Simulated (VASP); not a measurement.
# CsAuBr3: the band gap up a ladder of functionals, part 2 of 5

Aim: the band gap of CsAuBr3 at many levels of theory on one cell, with the cost of each. The start is a computed cell from the Materials Project.

VASP 6.6.1, plane waves and PAW; the level of theory is named at each step.

So far, least gap on mesh and path (eV): step 2 (bands, level LDA, k 3×3×3) 0.626.

## (3) Bands with r2SCAN, k 3×3×3

This step: r2SCAN; plane waves and PAW (Cs_sv, Au, Br) (VASP 6.6.1).

r2SCAN adds the kinetic-energy density, costs more than a GGA and is run with LASPH.

The input, INCAR:

```
SYSTEM = CsAuBr3
PREC = Accurate
ENCUT = 400
EDIFF = 1E-06
NELM = 100
ISMEAR = 0
SIGMA = 0.02
LREAL = .FALSE.
ALGO = Normal
METAGGA = R2SCAN
LASPH = .TRUE.
NBANDS = 65
LORBIT = 11
LWAVE = .FALSE.
LCHARG = .FALSE.
KPAR = 2
NCORE = 4
```

The input, POSCAR:

```
CsAuBr3
1.0
   -3.9050657301      3.9050657301      5.7306000995
    3.9050657301     -3.9050657301      5.7306000995
    3.9050657301      3.9050657301     -5.7306000995
Cs Au Br
2 2 6
Direct
    0.2500000000      0.7500000000      0.5000000000
    0.7500000000      0.2500000000      0.5000000000
    0.0000000000      0.0000000000      0.0000000000
    0.5000000000      0.5000000000      0.0000000000
    0.2869080200      0.2869080200      0.0000000000
    0.2254450000      0.7745550000      0.0000000000
    0.7130919800      0.7130919800      0.0000000000
    0.2254450000      0.2254450000      0.4508900000
    0.7745550000      0.2254450000      0.0000000000
    0.7745550000      0.7745550000      0.5491100000
```

The input, KPOINTS:

```
Automatic mesh
0
Gamma
3 3 3
0 0 0
```

The input, KPOINTS_OPT:

```
Line mode
12
Line-mode
Reciprocal
  0.00000000   0.00000000   0.00000000 GAMMA
  0.00000000   0.00000000   0.50000000 X

  0.00000000   0.00000000   0.50000000 X
 -0.23218090   0.23218090   0.50000000 Y

 -0.23218090   0.23218090   0.50000000 Y
 -0.36609045   0.36609045   0.36609045 S

 -0.36609045   0.36609045   0.36609045 S
  0.00000000   0.00000000   0.00000000 GAMMA

  0.00000000   0.00000000   0.00000000 GAMMA
  0.50000000   0.50000000  -0.50000000 Z

  0.50000000   0.50000000  -0.50000000 Z
  0.36609045   0.63390955  -0.36609045 S1

  0.36609045   0.63390955  -0.36609045 S1
  0.00000000   0.50000000   0.00000000 N

  0.00000000   0.50000000   0.00000000 N
  0.25000000   0.25000000   0.25000000 P

  0.25000000   0.25000000   0.25000000 P
  0.50000000   0.50000000  -0.23218090 Y1

  0.50000000   0.50000000  -0.23218090 Y1
  0.50000000   0.50000000  -0.50000000 Z

  0.00000000   0.00000000   0.50000000 X
  0.25000000   0.25000000   0.25000000 P
```

Potentials, in the order of the species: Cs_sv, Au and Br (PBE family, release 64).

Launch:

```bash
mpirun -np 8 vasp_std
```

What it wrote:

```text
[banner, memory and clock lines left out]
running    8 mpi-ranks, on    1 nodes
 distrk:  each k-point on    4 cores,    2 groups
 distr:  one band on    4 cores,    1 groups

 POSCAR found type information on POSCAR CsAuBr
 POSCAR found :  3 types and      10 ions
 [... a notice as in an earlier step ...]

 LDA part: xc-table for (None), standard interpolation
 POSCAR, INCAR and KPOINTS ok, starting setup
 FFT: planning ... GRIDC
 FFT: planning ... GRID_SOFT
 FFT: planning ... GRID
 WAVECAR not read
 entering main loop
       N       E                     dE             d eps       ncg     rms          rms(c)
DAV:   1     0.248146637292E+03    0.24815E+03   -0.29611E+04   780   0.884E+02
DAV:   2    -0.224299275472E+03   -0.47245E+03   -0.45016E+03   998   0.194E+02
DAV:   3    -0.263737835777E+03   -0.39439E+02   -0.39134E+02   928   0.598E+01
DAV:   4    -0.264209428427E+03   -0.47159E+00   -0.47109E+00   904   0.742E+00
DAV:   5    -0.264214463304E+03   -0.50349E-02   -0.50340E-02   928   0.750E-01    0.153E+01
DAV:   6    -0.241356959346E+03    0.22858E+02   -0.20037E+01   827   0.215E+01    0.155E+01
DAV:   7    -0.241249852947E+03    0.10711E+00   -0.16948E+00   911   0.514E+00    0.883E+00
DAV:   8    -0.241216206590E+03    0.33646E-01   -0.31124E-01   896   0.278E+00    0.208E+00
DAV:   9    -0.241220599669E+03   -0.43931E-02   -0.33324E-02   942   0.937E-01    0.577E-01
DAV:  10    -0.241221130062E+03   -0.53039E-03   -0.80179E-03   912   0.413E-01    0.263E-01
DAV:  11    -0.241221839739E+03   -0.70968E-03   -0.18329E-03   878   0.175E-01    0.674E-02
DAV:  12    -0.241221910374E+03   -0.70635E-04   -0.13835E-04   911   0.615E-02    0.330E-02
DAV:  13    -0.241221953302E+03   -0.42928E-04   -0.48393E-05   870   0.343E-02    0.887E-03
DAV:  14    -0.241221956456E+03   -0.31538E-05   -0.48600E-06   936   0.896E-03    0.408E-03
DAV:  15    -0.241221956879E+03   -0.42355E-06   -0.52974E-07   639   0.309E-03
   1 F= -.24122196E+03 E0= -.24122196E+03  d E =-.150886E-19
 Start KPOINTS_OPT (optional k-point list driver)
k-point batch [1-6\132]
       N       E                     dE             ncg
DAV:   1     0.451063683223E+03   -0.91616E+03      780
DAV:   2    -0.247095473630E+04   -0.29220E+04     1004
DAV:   3    -0.270942290896E+04   -0.23847E+03      928
DAV:   4    -0.271223112736E+04   -0.28082E+01      896
DAV:   5    -0.271226224546E+04   -0.31118E-01      928
DAV:   6    -0.271226302051E+04   -0.77506E-03      888
DAV:   7    -0.271226304725E+04   -0.26736E-04      936
DAV:   8    -0.271226304825E+04   -0.10010E-05      688
DAV:   9    -0.271226304832E+04   -0.72495E-07      552
[...]
k-point batch [127-132\132]
       N       E                     dE             ncg
DAV:   1     0.405306784413E+03   -0.77872E+04      780
DAV:   2    -0.251428553743E+04   -0.29196E+04      997
DAV:   3    -0.273186379455E+04   -0.21758E+03      960
DAV:   4    -0.273429013568E+04   -0.24263E+01      904
DAV:   5    -0.273431870428E+04   -0.28569E-01     1000
DAV:   6    -0.273431936012E+04   -0.65584E-03      928
DAV:   7    -0.273431938219E+04   -0.22074E-04      992
DAV:   8    -0.273431938298E+04   -0.79003E-06      752
```

The job ended after 5.2 min (8 MPI ranks of Intel Xeon 6975P-C (Granite Rapids), shared host; peak memory 2.2 GiB; 40 min of CPU time).

OUTCAR, selected parts (step 3):

```text
The static configuration has the point symmetry D_4h.

 Found      6 irreducible k-points:

   NELECT =      82.0000    total number of electrons

 E-fermi :   0.4147

 k-point     1 :       0.0000    0.0000    0.0000
  band No.  band energies     occupation
    ...
     37      -0.8021      2.00000
     38      -0.3796      2.00000
     39      -0.2109      2.00000
     40      -0.2109      2.00000
     41      -0.1777      2.00000
     42       1.9926      0.00000
     43       3.3945      0.00000
     44       5.3679      0.00000
     45       5.8180      0.00000
     46       5.8325      0.00000
    ...

 k-point     2 :       0.3333    0.0000   -0.0000
  band No.  band energies     occupation
    ...
     37      -0.5950      2.00000
     38      -0.5497      2.00000
     39      -0.4074      2.00000
     40      -0.3034      2.00000
     41       0.2883      2.00000
     42       1.3599      0.00000
     43       3.7359      0.00000
     44       5.2275      0.00000
     45       6.0516      0.00000
     46       6.3844      0.00000
    ...

  Total       -0.2038464     -0.2038464     -0.0197938      0.0000000     -0.0000000      0.0000000
  in kB       -0.9343226     -0.9343226     -0.0907242      0.0000000     -0.0000000      0.0000000
  external PRESSURE =      -0.6531231 kB  Pullay stress =       0.0000000 kB

 POSITION                                       TOTAL-FORCE (eV/Angst)
 -----------------------------------------------------------------------------------
      3.90507      0.00000      2.86530         0.000000      0.000000     -0.000000
      0.00000      3.90507      2.86530        -0.000000      0.000000     -0.000000
      0.00000      0.00000      0.00000         0.000000      0.000000     -0.000000
      0.00000      0.00000      5.73060         0.000000      0.000000     -0.000000
      0.00000      0.00000      3.28831         0.000000      0.000000      0.021835
      2.14431     -2.14431      5.73060        -0.004360      0.004360     -0.000000
      0.00000      0.00000      8.17289         0.000000      0.000000     -0.021835
      1.76076      1.76076      0.00000         0.004360      0.004360     -0.000000
     -2.14431      2.14431      5.73060         0.004360     -0.004360     -0.000000
      2.14431      2.14431      5.73060        -0.004360     -0.004360     -0.000000
 -----------------------------------------------------------------------------------
    total drift:                                0.000000     -0.000000     -0.000000

  FREE ENERGIE OF THE ION-ELECTRON SYSTEM (eV)
  ---------------------------------------------------
  free  energy   TOTEN  =      -241.2219568794 eV

  energy  without entropy=     -241.2219568794  energy(sigma->0) =     -241.22195688

 total charge
# of ion       s       p       d       tot
------------------------------------------
    1        1.857   4.719   0.015   6.591
    2        1.857   4.719   0.015   6.591
    3        0.565   0.367   8.676   9.608
    4        0.559   0.248   8.808   9.615
    5        1.605   3.265   0.024   4.893
    6        1.615   3.228   0.025   4.867
    7        1.605   3.265   0.024   4.893
    8        1.615   3.228   0.025   4.867
    9        1.615   3.228   0.025   4.867
   10        1.615   3.228   0.025   4.867
--------------------------------------------------
tot         14.509  29.493  17.660  61.662

[... 8 parts as in an earlier step ...]

[... 5 further parts left out ...]
```

The PAW data sets were made with PBE, which is usual practice but a small mismatch for other functionals.

Numbers from this step:

- SCF cycles: 15
- free energy (TOTEN): -241.2220 eV
- Fermi energy: 0.4147 eV
- pressure: -0.06531 GPa
- least gap on mesh and path: 0.6789 eV
- least direct gap on mesh and path: 0.6966 eV

The electronic bands at the labelled points (eV, zero at the valence-band top; v1 is the highest filled band, c1 the lowest empty one):

```
          point     v4     v3     v2     v1    c1    c2    c3    c4
              Γ  -0.83  -0.66  -0.66  -0.62  1.55  2.95  4.92  5.37
0.45 of the way  -0.98  -0.77  -0.68  -0.31  1.21  3.23  5.37  5.67
              X  -1.18  -1.02  -0.87  -0.69  1.67  4.51  5.78  6.18
0.45 of the way  -1.10  -1.02  -0.86  -0.72  1.51  4.56  5.35  6.27
              Y  -1.00  -0.83  -0.77  -0.49  1.10  4.75  4.78  6.57
0.55 of the way  -0.97  -0.82  -0.78  -0.48  1.06  4.57  4.79  6.45
              S  -0.96  -0.82  -0.77  -0.58  1.09  4.52  4.75  6.36
0.55 of the way  -1.00  -0.77  -0.70  -0.05  0.91  3.18  5.22  5.56
              Γ  -0.83  -0.66  -0.66  -0.62  1.55  2.95  4.92  5.37
0.45 of the way  -0.83  -0.83  -0.77  -0.77  1.54  3.14  5.23  5.76
              Z  -1.26  -0.84  -0.78  -0.78  1.54  4.38  5.91  6.05
0.45 of the way  -1.05  -0.87  -0.80  -0.78  1.43  4.41  5.51  6.12
             S1  -0.96  -0.82  -0.77  -0.58  1.09  4.52  4.75  6.36
0.45 of the way  -1.03  -0.87  -0.76  -0.28  0.83  4.22  4.27  6.29
              N  -0.94  -0.93  -0.75  -0.11  0.68  3.88  4.01  6.08
0.45 of the way  -1.05  -0.94  -0.81  -0.78  1.19  4.09  4.43  6.33
              P  -1.18  -1.02  -0.86  -0.86  1.53  4.43  5.14  6.67
0.55 of the way  -1.02  -1.00  -0.88  -0.76  1.41  4.52  4.93  6.39
             Y1  -1.00  -0.83  -0.77  -0.49  1.10  4.75  4.78  6.57
0.55 of the way  -0.89  -0.84  -0.80  -0.79  1.33  4.45  5.35  6.20
              Z  -1.26  -0.84  -0.78  -0.78  1.54  4.38  5.91  6.05
      jump to X  -1.18  -1.02  -0.87  -0.69  1.67  4.51  5.78  6.18
0.45 of the way  -1.16  -1.02  -0.89  -0.74  1.61  4.48  5.39  6.29
              P  -1.18  -1.02  -0.86  -0.86  1.53  4.43  5.14  6.67
```

Of the projections kept (Cs, Au, Br), the largest for each band there; the rest of the weight can lie on other orbitals:

```
point       v4       v3       v2       v1       c1       c2       c3       c4
    Γ  Br 1.00  Br 0.77  Br 0.77  Au 0.79  Br 0.54  Au 0.52  Br 0.54  Cs 0.74
    X  Br 0.71  Br 0.74  Br 0.56  Br 0.79  Br 0.52  Au 0.53  Au 0.55  Cs 0.47
    Y  Br 0.90  Br 0.57  Br 0.68  Au 0.56  Br 0.53  Au 0.55  Au 0.54  Cs 0.43
    S  Br 1.00  Br 0.59  Br 0.61  Au 0.59  Br 0.54  Au 0.55  Au 0.56  Cs 0.47
    Γ  Br 1.00  Br 0.77  Br 0.77  Au 0.79  Br 0.54  Au 0.52  Br 0.54  Cs 0.74
    Z  Br 0.68  Br 1.00  Br 0.59  Br 0.59  Br 0.54  Au 0.54  Au 0.54  Br 0.44
```

The gap is 0.68 eV, indirect. The direct gap lies only 0.018 eV higher. Against LDA that is +0.05 eV; this run took 3.1 times the core time.

## (4) Bands with TB-mBJ, k 3×3×3

This step: TB-mBJ; plane waves and PAW (Cs_sv, Au, Br) (VASP 6.6.1).

TB-mBJ is a local potential fitted to gaps: it costs far less than a hybrid but gives no energy.

INCAR: that of step 3 with these lines changed.

```diff
@@ -4,3 +4,3 @@
 EDIFF = 1E-06
-NELM = 100
+NELM = 150
 ISMEAR = 0
@@ -9,3 +9,3 @@
 ALGO = Normal
-METAGGA = R2SCAN
+METAGGA = MBJ
 LASPH = .TRUE.
```

POSCAR is that of step 3.

KPOINTS is that of step 3.

KPOINTS_OPT is that of step 3.

Launch:

```bash
mpirun -np 8 vasp_std
```

What it wrote:

```text
[... set-up lines as in an earlier step ...]
 entering main loop
       N       E                     dE             d eps       ncg     rms          rms(c)
DAV:   1     0.409509641170E+04    0.40951E+04   -0.29258E+04   780   0.867E+02
DAV:   2     0.362574943491E+04   -0.46935E+03   -0.44898E+03  1006   0.193E+02
DAV:   3     0.358778479771E+04   -0.37965E+02   -0.37651E+02   928   0.577E+01
DAV:   4     0.358735177360E+04   -0.43302E+00   -0.43265E+00   928   0.707E+00
[...]
DAV:   8     0.358627803190E+04    0.61522E-02   -0.38111E-01   854   0.220E+00    0.281E+01
DAV:   9     0.358425035754E+04   -0.20277E+01   -0.57808E+00   878   0.137E+01    0.282E+01
DAV:  10     0.358618454524E+04    0.19342E+01   -0.24199E+00   836   0.822E+00    0.254E+01
[... 130 further cycles ...]
DAV: 141     0.356493499872E+04    0.23772E+01   -0.21669E+01   806   0.194E+01    0.226E+02
DAV: 142     0.356928693977E+04    0.43519E+01   -0.74454E+00   788   0.990E+00    0.219E+02
DAV: 143     0.355050005812E+04   -0.18787E+02   -0.55812E+01   879   0.285E+01    0.220E+02
DAV: 144     0.354292206697E+04   -0.75780E+01   -0.15204E+02   863   0.498E+01    0.218E+02
[...]
DAV: 148     0.336409015785E+04   -0.18815E+03   -0.13067E+03  1242   0.161E+02    0.199E+02
DAV: 149     0.355224597299E+04    0.18816E+03   -0.14615E+03   839   0.996E+01    0.279E+02
DAV: 150     0.347740199449E+04   -0.74844E+02   -0.73132E+02   887   0.106E+02
 -----------------------------------------------------------------------------
|                                                                             |
|           W    W    AA    RRRRR   N    N  II  N    N   GGGG   !!!           |
|           W    W   A  A   R    R  NN   N  II  NN   N  G    G  !!!           |
|           W    W  A    A  R    R  N N  N  II  N N  N  G       !!!           |
|           W WW W  AAAAAA  RRRRR   N  N N  II  N  N N  G  GGG   !            |
|           WW  WW  A    A  R   R   N   NN  II  N   NN  G    G                |
|           W    W  A    A  R    R  N    N  II  N    N   GGGG   !!!           |
|                                                                             |
|     The electronic self-consistency was not achieved in the given           |
|     number of steps (NELM). The forces and other quantities evaluated       |
|     might not be reliable so examine the results carefully. If you find     |
|     spurious results, we suggest increasing NELM, if you were close to      |
|     convergence or switching to a different ALGO or adjusting the           |
|     density mixing parameters otherwise.                                    |
|                                                                             |
 -----------------------------------------------------------------------------

   1 F= 0.34774020E+04 E0= 0.34774021E+04  d E =-.134219E-03
 Start KPOINTS_OPT (optional k-point list driver)
k-point batch [1-6\132]
       N       E                     dE             ncg
DAV:   1     0.167067559675E+04    0.30345E+03      780
DAV:   2    -0.161996295324E+04   -0.32906E+04      989
DAV:   3    -0.185647540733E+04   -0.23651E+03      952
DAV:   4    -0.186076975489E+04   -0.42943E+01     1016
DAV:   5    -0.186089284779E+04   -0.12309E+00     1136
DAV:   6    -0.186089796696E+04   -0.51192E-02     1064
DAV:   7    -0.186089799487E+04   -0.27914E-04     1160
DAV:   8    -0.186089799532E+04   -0.44911E-06      808
[...]
k-point batch [127-132\132]
       N       E                     dE             ncg
DAV:   1     0.162538553110E+04   -0.65672E+04      780
DAV:   2    -0.163202528632E+04   -0.32574E+04      959
DAV:   3    -0.186551858615E+04   -0.23349E+03      984
DAV:   4    -0.186982426710E+04   -0.43057E+01     1096
DAV:   5    -0.186991862137E+04   -0.94354E-01     1168
DAV:   6    -0.186992068217E+04   -0.20608E-02     1144
DAV:   7    -0.186992069953E+04   -0.17362E-04     1176
DAV:   8    -0.186992069976E+04   -0.22884E-06      832
```

Wall time 4.7 min (8 MPI ranks); peak memory 2.3 GiB.

Parts of OUTCAR (step 4):

```text
 k-point     1 :       0.0000    0.0000    0.0000
  band No.  band energies     occupation
    ...
     37       1.9208      2.00000
     38       1.9416      2.00000
     39       2.8985      2.00000
     40       2.9538      2.00000
     41       2.9920      1.94890
     42       3.3712      0.00000
     43       6.2935      0.00000
     44       9.4668      0.00000
     45       9.6216      0.00000
     46       9.8010      0.00000
    ...

  Total      342.9856831    342.9856831    361.3098651      0.0000000     -0.0000000      0.0000000
  in kB     1572.0624109   1572.0624109   1656.0506331      0.0000000     -0.0000000      0.0000000
  external PRESSURE =    1600.0584850 kB  Pullay stress =       0.0000000 kB

 POSITION                                       TOTAL-FORCE (eV/Angst)
 -----------------------------------------------------------------------------------
      3.90507      0.00000      2.86530        -0.000000     -0.000000      0.000000
      0.00000      3.90507      2.86530        -0.000000     -0.000000      0.000000
      0.00000      0.00000      0.00000        -0.000000     -0.000000      0.000000
      0.00000      0.00000      5.73060        -0.000000     -0.000000      0.000000
      0.00000      0.00000      3.28831        -0.000000     -0.000000     10.923097
      2.14431     -2.14431      5.73060       -25.920185     25.920185      0.000000
      0.00000      0.00000      8.17289        -0.000000     -0.000000    -10.923097
      1.76076      1.76076      0.00000        25.920185     25.920185     -0.000000
     -2.14431      2.14431      5.73060        25.920185    -25.920185      0.000000
      2.14431      2.14431      5.73060       -25.920185    -25.920185      0.000000
 -----------------------------------------------------------------------------------
    total drift:                               -0.000000      0.000000     -0.000000

  FREE ENERGIE OF THE ION-ELECTRON SYSTEM (eV)
  ---------------------------------------------------
  free  energy   TOTEN  =      3477.4019944860 eV

  energy  without entropy=     3477.4021287048  energy(sigma->0) =     3477.40206160

[... 8 parts as in an earlier step ...]

[... 11 further parts left out ...]
[key lines of the parts left out:]
E-fermi :   3.0196
```

The electronic loop ended without reaching EDIFF, so its numbers are not used.

## Getting the failed run to converge

The band run in step 4 didn't reach self-consistency in the 150 steps that NELM allowed. Late in its longest cycle it stood at:

```text
DAV: 148     0.336409015785E+04   -0.18815E+03   -0.13067E+03  1242   0.161E+02    0.199E+02
DAV: 149     0.355224597299E+04    0.18816E+03   -0.14615E+03   839   0.996E+01    0.279E+02
DAV: 150     0.347740199449E+04   -0.74844E+02   -0.73132E+02   887   0.106E+02
```

VASP says so:

```text
 -----------------------------------------------------------------------------
|                                                                             |
|           W    W    AA    RRRRR   N    N  II  N    N   GGGG   !!!           |
|           W    W   A  A   R    R  NN   N  II  NN   N  G    G  !!!           |
|           W    W  A    A  R    R  N N  N  II  N N  N  G       !!!           |
|           W WW W  AAAAAA  RRRRR   N  N N  II  N  N N  G  GGG   !            |
|           WW  WW  A    A  R   R   N   NN  II  N   NN  G    G                |
|           W    W  A    A  R    R  N    N  II  N    N   GGGG   !!!           |
|                                                                             |
|     The electronic self-consistency was not achieved in the given           |
|     number of steps (NELM). The forces and other quantities evaluated       |
|     might not be reliable so examine the results carefully. If you find     |
|     spurious results, we suggest increasing NELM, if you were close to      |
|     convergence or switching to a different ALGO or adjusting the           |
|     density mixing parameters otherwise.                                    |
|                                                                             |
 -----------------------------------------------------------------------------
```

The new tries, beside the failed run:

| run | outcome | wall time |
| --- | --- | --- |
| first run | not converged after 150 cycles | 4.7 min |
| the same settings | stopped with an error | 3.1 min |
| gentler mixing of the density and more electronic steps | stopped with an error | 30 min |
| the data sets Cs_sv_GW + Au_sv_GW + Br_GW at 520 eV and more electronic steps | not converged after 300 cycles | 60 min |
| the data sets Cs_sv_GW + Au_sv_GW + Br_sv_GW at 520 eV and more electronic steps | converged after 50 cycles | 54 min |

The first run was on 8 MPI ranks of Intel Xeon 6975P-C (Granite Rapids), shared host. The new runs used another build of VASP 6.6.1, on 8 MPI ranks of AMD EPYC (Zen 4) in a virtual machine, shared host. The input that worked differs from the first in these lines:

```diff
-ENCUT = 400
+ENCUT = 520
-NELM = 150
+NELM = 300
-NBANDS = 65
```

Started by `mpirun -np 8 vasp_std`, it ends with:

```text
DAV:  48     0.359717054734E+04    0.13396E-04   -0.23823E-07  1056   0.474E-02    0.724E-04
DAV:  49     0.359717055551E+04    0.81736E-05   -0.22630E-07  1056   0.381E-02    0.807E-04
DAV:  50     0.359717055598E+04    0.46796E-06   -0.21623E-07  1056   0.445E-02
   1 F= 0.35971706E+04 E0= 0.35971706E+04  d E =-.339295-130
```

Among its results: gap 0.547 eV. The run that converged has the data sets Cs_sv_GW, Au_sv_GW and Br_sv_GW in place of Cs_sv, Au and Br. Gentler mixing on the first data sets didn't help. The new run's energies have another zero than those of runs on the first data sets.

[end of part 2 of 5]

[Lines on the potential files, build, host, timing and source positions are cut from VASP's logs without a mark.]

[Logs are printed without paths, hosts, clocks, repeated set-up lines and the standing remarks that a program may print on its own settings, such as how far it seeks lower states.]

[Hosts, paths, dates, database ids (printed as entryN), source tags and the programs' standing remarks are cut or masked in the printed files.]

[In band tables of VASP the shares of atoms and orbitals are scaled to a sum of 1 inside the atoms' spheres.]
